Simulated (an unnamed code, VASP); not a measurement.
# Ta2Ti (Ta-Ti-Ta stack, (111) layers): VASP beside the unnamed code, part 2 of 2

Wanted: the spread between two codes on one cell, functional and k mesh. Of the first pair: The structure shown is the start of the unnamed-code relaxation below; VASP solves that cell, so the two are compared at the walk's first step.

VASP 6.6.1 and the unnamed code.

So far. Step 3 (VASP: single point, PBE, start cell, pair 1): The run ends at a pressure of -1.29 GPa, with forces up to 0.22 eV/Å. Step 6 (VASP: single point, PBE, relaxed cell, pair 2): The run ends at a pressure of -0.09 GPa, with forces up to 0.0053 eV/Å.

**8. VASP: zone-centre phonons, PBE**

Level of this step: PBE; plane waves and PAW (Ta_pv, Ti_sv) (VASP).

Second derivatives magnify differences that forces hide, and they need a tight electronic threshold.

Contents of INCAR:

```
SYSTEM = Ta2Ti
PREC = Accurate
ENCUT = 500
EDIFF = 1E-08
NELM = 120
ISMEAR = 1
SIGMA = 0.2
LREAL = .FALSE.
ALGO = Normal
GGA = PE
NBANDS = 23
LASPH = .TRUE.
LORBIT = 11
LWAVE = .FALSE.
LCHARG = .FALSE.
ISIF = 2
LDIPOL = .TRUE.
IDIPOL = 3
DIPOL = 0.5 0.5 0.237
LVHAR = .TRUE.
IBRION = 8
GGA_COMPAT = .FALSE.
NELMDL = -8
KPAR = 2
```

Contents of POSCAR:

```
Ta2Ti
1.0
    2.8693160015      0.0000028340      0.0000000000
   -1.4346604551      2.4848991318      0.0000000000
    0.0000000000      0.0000000000     33.3453454395
Ta Ti
2 1
Direct
    1.0000000000      0.0000000000      0.1648459719
    0.6666666666      0.3333333334      0.3081636729
    0.3333333333      0.6666666667      0.2365048224
```

Contents of KPOINTS:

```
Automatic mesh
0
Gamma
6 6 1
0 0 0
```

The projector-augmented-wave data sets are Ta_pv and Ti_sv (PBE family, release 64).

Command:

```sh
$ mpirun -np 2 vasp_std
```

Numbers of over 12 decimals in the logs are rounded to 6 here.

What it wrote:

```text
[... set-up lines as in an earlier step ...]
 entering main loop
       N       E                     dE             d eps       ncg     rms          rms(c)
DAV:   1     0.231326447736E+03    0.23133E+03   -0.18807E+04   466   0.120E+03
DAV:   2    -0.916860244008E+01   -0.24050E+03   -0.23285E+03   394   0.324E+02
DAV:   3    -0.293194657528E+02   -0.20151E+02   -0.19199E+02   583   0.754E+01
DAV:   4    -0.313270273326E+02   -0.20076E+01   -0.19919E+01   455   0.180E+01
[...]
DAV:  30    -0.288459712337E+02   -0.20350E-07    0.96787E-12   182   0.721E-05    0.103E-05
DAV:  31    -0.288459712650E+02   -0.31257E-07   -0.37894E-11   189   0.580E-05    0.128E-05
DAV:  32    -0.288459712659E+02   -0.90131E-09    0.12499E-10   182   0.421E-05
   1 F= -.28845971E+02 E0= -.28839093E+02  d E =-.206354E-01
 Linear response reoptimize wavefunctions to high precision
DAV:   1    -0.288459712702E+02   -0.43774E-08    0.17819E-10   182   0.213E-05
DAV:   2    -0.288459712703E+02   -0.87311E-10    0.20273E-10   175   0.112E-05
 Linear response DOF=           4
 Linear response progress:
[...]
RMM:  21    -0.552809126226E+00    0.59913E-08    0.18480E-07  1397   0.323E-04    0.147E-05
RMM:  22    -0.552809096575E+00    0.29650E-07   -0.32833E-07  1327   0.299E-04    0.131E-05
RMM:  23    -0.552809102999E+00   -0.64236E-08    0.56739E-07  1309   0.276E-04    0.155E-05
 first order change of Fermi-energy   0.91125E-02
 force on displaced ion       3 direction 1 :   0.422   0.000   0.000
 Linear response progress:
  Degree of freedom:   4/  4
       N       E                     dE             d eps       ncg     rms          rms(c)
RMM:   1    -0.196785860725E+01   -0.19679E+01    0.28001E+01   485   0.112E+02
RMM:   2    -0.180654037166E+01    0.16132E+00   -0.66814E+00   535   0.552E+00    0.304E+00
RMM:   3    -0.391800511589E+02   -0.37374E+02   -0.41713E+00   745   0.122E+01    0.312E+01
RMM:   4    -0.850905926916E+00    0.38329E+02   -0.82511E+00   615   0.102E+01    0.451E-01
[...]
RMM:  36    -0.795027962475E+00   -0.52690E-08   -0.43036E-07   381   0.595E-04    0.541E-05
RMM:  37    -0.795027988421E+00   -0.25946E-07   -0.23687E-07   753   0.569E-04    0.553E-05
RMM:  38    -0.795027996704E+00   -0.82834E-08   -0.29973E-07   635   0.538E-04    0.578E-05
 first order change of Fermi-energy   0.58407E-01
 force on displaced ion       3 direction 3 :  -0.000  -0.000 -31.432
 Linear response finished
```

Hardware: 2 MPI ranks of AMD EPYC 7R43 (Zen 3), shared host.

OUTCAR, selected parts (step 8):

```text
  Total       -0.8157432     -0.8157432      0.4019419      0.0000000     -0.0000000     -0.0000000
  in kB       -5.4971985     -5.4971985      2.7086395      0.0000000     -0.0000000     -0.0000000
  external PRESSURE =      -2.7619192 kB  Pullay stress =       0.0000000 kB

 POSITION                                       TOTAL-FORCE (eV/Angst)
 -----------------------------------------------------------------------------------
      0.00000      0.00000      5.49685         0.000000     -0.000000     -0.089278
      1.43466      0.82830     10.27582         0.000000     -0.000000      0.089278
     -0.00000      1.65660      7.88634        -0.000000      0.000000     -0.000000
 -----------------------------------------------------------------------------------
    total drift:                                0.000000     -0.000000     -0.000227

[... 2 further parts left out ...]
```

Energies printed during the response cycles are not total energies of the cell.

**9. The unnamed code: zone-centre phonons, PBE**

The same cell, functional, mesh and smearing now go to the unnamed code, which takes its cutoff from its data sets.

The cell is taken from a series of runs on this material, whose earlier steps may have relaxed, scaled, displaced or heated it; both programs get it as it stands.

Contents of input.yaml:

```yaml
crystal:
  lattice:
    - [2.8693160015, 2.834e-06, 0.0]
    - [-1.4346604551, 2.4848991318, 0.0]
    - [0.0, 0.0, 33.3453454395]
  atoms:
    - { symbol: Ta, position: [0.0, 0.0, 0.1648459719] }
    - { symbol: Ti, position: [0.3333333333, 0.6666666667, 0.2365048224] }
    - { symbol: Ta, position: [0.6666666667, 0.3333333333, 0.3081636729] }
  periodic: [true, true, false]
kpoints:
  mp_grid: { grid: [6, 6, 1] }
hamiltonian:
  xc: pbe
scf:
  occupations: { method: methfessel_paxton, width: 0.2 }
output:
  eigenvalues: true
phonons:
  method: dfpt
  qmesh: [2, 2, 1]
  temperatures: { t_max: 1000, t_step: 50 }
  qpath:
    path:
      - [0.0, 0.0, 0.0]
      - [0.5, 0.0, 0.0]
      - [0.33333333, 0.33333333, 0.0]
      - [0.0, 0.0, 0.0]
    npoints: 10
```

Command:

```sh
$ dft run input.yaml --threads 4 --pin off --max-ram 16384MiB --backend cpu --events-out ev --progress --plain --runs-dir out
```

What it wrote:

```text
[...]
largest difference from the sums on the solved wave vectors: F 1.00e-2 eV, S 4.14e-5 and C_V 2.23e-5 eV/K
  zero-point energy: 0.046228 eV/cell   skipped modes (ω ≤ 0): 180, of them read as no rigid motion or as one in doubt: 177 (2.488e0 modes/cell left out, lowest -104.70 cm⁻¹)   left out of the sums: 2.77e-1 of the cell's modes: C_V's classical limit lies that fraction below 3 k_B per atom; for a crystal, a wire or a layer, F and S can be off by more, and a phonons.interpolated_qmesh denser along its periods is the remedy for the sampling
[key lines of the parts left out:]
SCF converged after 13 iterations
Free energy (F): -22361.537308 eV
Fermi energy:    -5.052967 eV
```

It took 66 s on 4 threads of Arm Neoverse V1, shared host; peak memory 0.92 GiB.

**10. Side by side**

What differs besides the data sets and the points named for the pairs above, as far as they apply: VASP's run holds the zone centre alone; the data sets hold 38 valence electrons in the unnamed code (on its default PAW (the set named soft_2) files) and 34 in VASP; the cutoff is 420 eV in the unnamed code and 500 eV in VASP. Total energies have different zeros and are not compared.

Zone-centre modes by rising frequency (cm⁻¹; imaginary ones negative):

| program | modes |
| --- | --- |
| unnamed code | -53.9, -53.9, 0.0, 0.0, 0.0, 5.4, 5.4, 84.0, 228.9 |
| VASP | -161.3, -51.8, -51.8, 0.8, 0.8, 2.8, 2.8, 84.4, 422.6 |

The two lists differ in the order or number of single and degenerate modes, so they aren't paired one by one; the r.m.s. figure in the results sets the two lists side by side in order. Where the cell holds vacuum, a pressure given here is an average over it and none of the material.

**11. Summary of results**

```yaml
r_m_s_force_difference_single_point_pbe_start_cell_pair_1: 2.6 meV/Å
r_m_s_force_difference_single_point_pbe_relaxed_cell_pair_2: 2.5 meV/Å
r_m_s_difference_of_the_optical_zone_centre_modes_each_program_s_sorted_by_frequency_zone_centre_phonons_pbe: 93 cm⁻¹
```

The r.m.s. force difference is 2.6 meV/Å (single point, PBE, start cell, pair 1), within the 12 meV/Å picked in this series as the mark of a large difference. The data sets hold unlike numbers of valence electrons (38 in the unnamed code and 34 in VASP), so part of the differences may come from the potentials. What causes the difference of the zone-centre phonons, PBE pair stays open here. 3 further pairs of this series are not shown here. Such differences can come from data sets, numerical settings and the points named under the comparisons, not from the functional's error against experiment.

**A fault in the set-up: the dipole correction in a response run**

The input of VASP's phonon run in step 8 combines linear response (IBRION = 8) with the dipole correction (LDIPOL). VASP doesn't warn of that, but in this version the combination can spoil the modes that move atoms along the normal.

The rerun leaves the dipole correction out. Changes to INCAR:

```diff
-LDIPOL = .TRUE.
-IDIPOL = 3
-DIPOL = 0.5 0.5 0.237
-LVHAR = .TRUE.
```

VASP rounds the bands to 24 for these ranks. The runs of the test:

| run | LDIPOL |
| --- | --- |
| first run | on |
| rerun | off |
| finite displacements | on |

The modes in cm⁻¹, with imaginary ones negative and each column sorted, so that a row need not be the same vibration throughout:

| no. | first run | rerun | finite displacements | unnamed code, unchanged |
| --- | --- | --- | --- | --- |
| 1 | -161.3 | -52.0 | -53.9 | -53.9 |
| 2 | -51.8 | -52.0 | -53.9 | -53.9 |
| 3 | -51.8 | -1.9 | -0.1 | 0.0 |
| 4 | 0.8 | -1.9 | 0.2 | 0.0 |
| 5 | 0.8 | -0.3 | 0.2 | 0.0 |
| 6 | 2.8 | 0.6 | 3.4 | 5.4 |
| 7 | 2.8 | 0.6 | 3.4 | 5.4 |
| 8 | 84.4 | 84.5 | 83.8 | 84.0 |
| 9 | 422.6 | 228.9 | 228.7 | 228.9 |

Finite displacements (IBRION = 6) are an independent check, and do work with the dipole correction. Row by row, the rerun and that check differ by at most 2.8 cm⁻¹. The first run was on 2 MPI ranks of AMD EPYC 7R43 (Zen 3), shared host. The new runs used another build of VASP 6.6.1, on 8 MPI ranks of AMD EPYC (Zen 4) in a virtual machine, shared host.

Row by row, the first run and the rerun differ most at no. 1 (-161.3 against -52.0 cm⁻¹), no. 3 (-51.8 against -1.9 cm⁻¹) and no. 9 (422.6 against 228.9 cm⁻¹). Row by row, the rerun and the unnamed code differ by at most 4.8 cm⁻¹. These values supersede the first ones. Other numbers and conclusions above still rest on the first settings, and may be off too.

[Lines on the potential files, build, host, timing and source positions are cut from VASP's logs without a mark.]

[Logs are printed without paths, hosts, clocks, repeated set-up lines and the standing remarks that a program may print on its own settings, such as how far it seeks lower states.]

[Hosts, paths, dates, database ids (printed as entryN), source tags and the programs' standing remarks are cut or masked in the printed files.]

[VASP runs that did not converge can be left out without a line of their own.]
